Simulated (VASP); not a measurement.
A run of VASP 6.6.1 is set up as follows.

File POSCAR:

```
SiC
1.0
    0.0000000000      2.1790000000      2.1790000000
    2.1790000000      0.0000000000      2.1790000000
    2.1790000000      2.1790000000      0.0000000000
Si C
1 1
Direct
    0.0000000000      0.0000000000      0.0000000000
    0.2500000000      0.2500000000      0.2500000000
```

The input INCAR.step1:

```
PREC     = Accurate       # precision mode
ENCUT    = 500            # plane-wave cutoff, eV
EDIFF    = 1E-8           # SCF threshold, eV
ISMEAR   = 0              # smearing method
SIGMA    = 0.01           # smearing width, eV
LREAL    = False          # projectors in reciprocal space
LASPH    = True           # aspherical terms in the spheres
NELM     = 80             # most SCF steps
ALGO     = Normal         # electronic algorithm
LWAVE    = True           # write WAVECAR
LCHARG   = False          # write CHGCAR
GGA      = PE             # functional
```

Contents of INCAR.step2:

```
PREC     = Accurate       # precision mode
ENCUT    = 500            # plane-wave cutoff, eV
EDIFF    = 1E-8           # SCF threshold, eV
ISMEAR   = 0              # smearing method
SIGMA    = 0.01           # smearing width, eV
LREAL    = False          # projectors in reciprocal space
LASPH    = True           # aspherical terms in the spheres
NELM     = 1              # most SCF steps
ALGO     = Exact          # electronic algorithm
LWAVE    = True           # write WAVECAR
LCHARG   = False          # write CHGCAR
GGA      = PE             # functional
NBANDS   = 1622           # bands
LOPTICS  = True           # frequency-dependent dielectric function
ISTART   = 1
```

The input INCAR.step3:

```
PREC     = Accurate       # precision mode
ENCUT    = 500            # plane-wave cutoff, eV
EDIFF    = 1E-8           # SCF threshold, eV
ISMEAR   = 0              # smearing method
SIGMA    = 0.01           # smearing width, eV
LREAL    = False          # projectors in reciprocal space
LASPH    = True           # aspherical terms in the spheres
ALGO     = EVGW0          # electronic algorithm
LWAVE    = False          # write WAVECAR
LCHARG   = False          # write CHGCAR
GGA      = PE             # functional
NELMGW   = 1            
NBANDS   = 1622           # bands
ENCUTGW  = 200            # cutoff of the response function
NOMEGA   = 48             # frequency points
PRECFOCK = Fast         
ISTART   = 1            
NBANDSGW = 12
```

The input KPOINTS:

```
regular mesh
0
Gamma
  2 2 2
```

Potentials or basis: VASP PAW PBE potentials, release 64 (Si_GW, C_GW).

Command:

```console
$ cat potpaw_PBE.64/Si_GW/POTCAR potpaw_PBE.64/C_GW/POTCAR > POTCAR
$ cp INCAR.step1 INCAR
$ mpirun -np 1 vasp_std > vasp.out
$ cp INCAR.step2 INCAR
$ mpirun -np 1 vasp_std > vasp.out
$ cp INCAR.step3 INCAR
$ mpirun -np 1 vasp_std > vasp.out
```

(1) Predict the quasiparticle gap.

(2) Predict the least direct quasiparticle gap.

(3) Estimate the least direct gap of the starting levels on the mesh.

(4) Predict the band gap of the starting levels on the mesh.

## Answers

(1) 1.58 eV.

(2) 5.12 eV.

(3) 4.30 eV.

(4) 0.94 eV.

Caveat: the k points lie up to 1.25 Å⁻¹ apart, too coarse for converged energies, forces and pressures; screening cutoff and mesh are small and nothing is extrapolated, so the quasiparticle values aren't converged.

Time and hardware: the VASP run behind this (2 atoms in its input) took 39 s of wall time on one MPI rank of Intel Xeon Platinum 8488C (Sapphire Rapids). The host was shared, so the time is rough.

Follow-up:

There is a warning in the output of the VASP run above:

```
Automatic setting of frequency mesh for GW failed. Frequency mesh
properly not suitable for determining QP energies. Consider
increasing number of kpoints.
```

The frequency grid, with NOMEGA = 48 and OMEGAMAX left to VASP, is too coarse for a Kohn–Sham gap of 0.94 eV. The warning speaks of k-points, but it appears when OMEGAMAX/NOMEGA is more than about half the Kohn–Sham gap, and a denser frequency grid ends it on the same k mesh.

So the calculation was run again with these lines in the INCAR, all else as before:

```
NOMEGA = 96
OMEGAMAX = 30
```

The warning no longer appears. A third run, with NOMEGA = 192, tests whether that is enough.

|  | first run | second run | third run |
| --- | --- | --- | --- |
| quasiparticle gap (eV) | 1.58 | 1.54 | 1.57 |
| least direct quasiparticle gap (eV) | 5.12 | 5.07 | 5.10 |

Here the coarse grid did little harm: the three values of the gap lie within 0.04 eV, and those of the direct gap within 0.05 eV. That could only be known by checking. The k mesh, the bands and the response cutoff are unchanged, so this says nothing about their convergence.

All runs used VASP 6.6.1, the later ones in a build with local bug fixes that don't change this comparison. The second took 32 s on one core of an Intel Xeon 6975P-C, on a shared host.
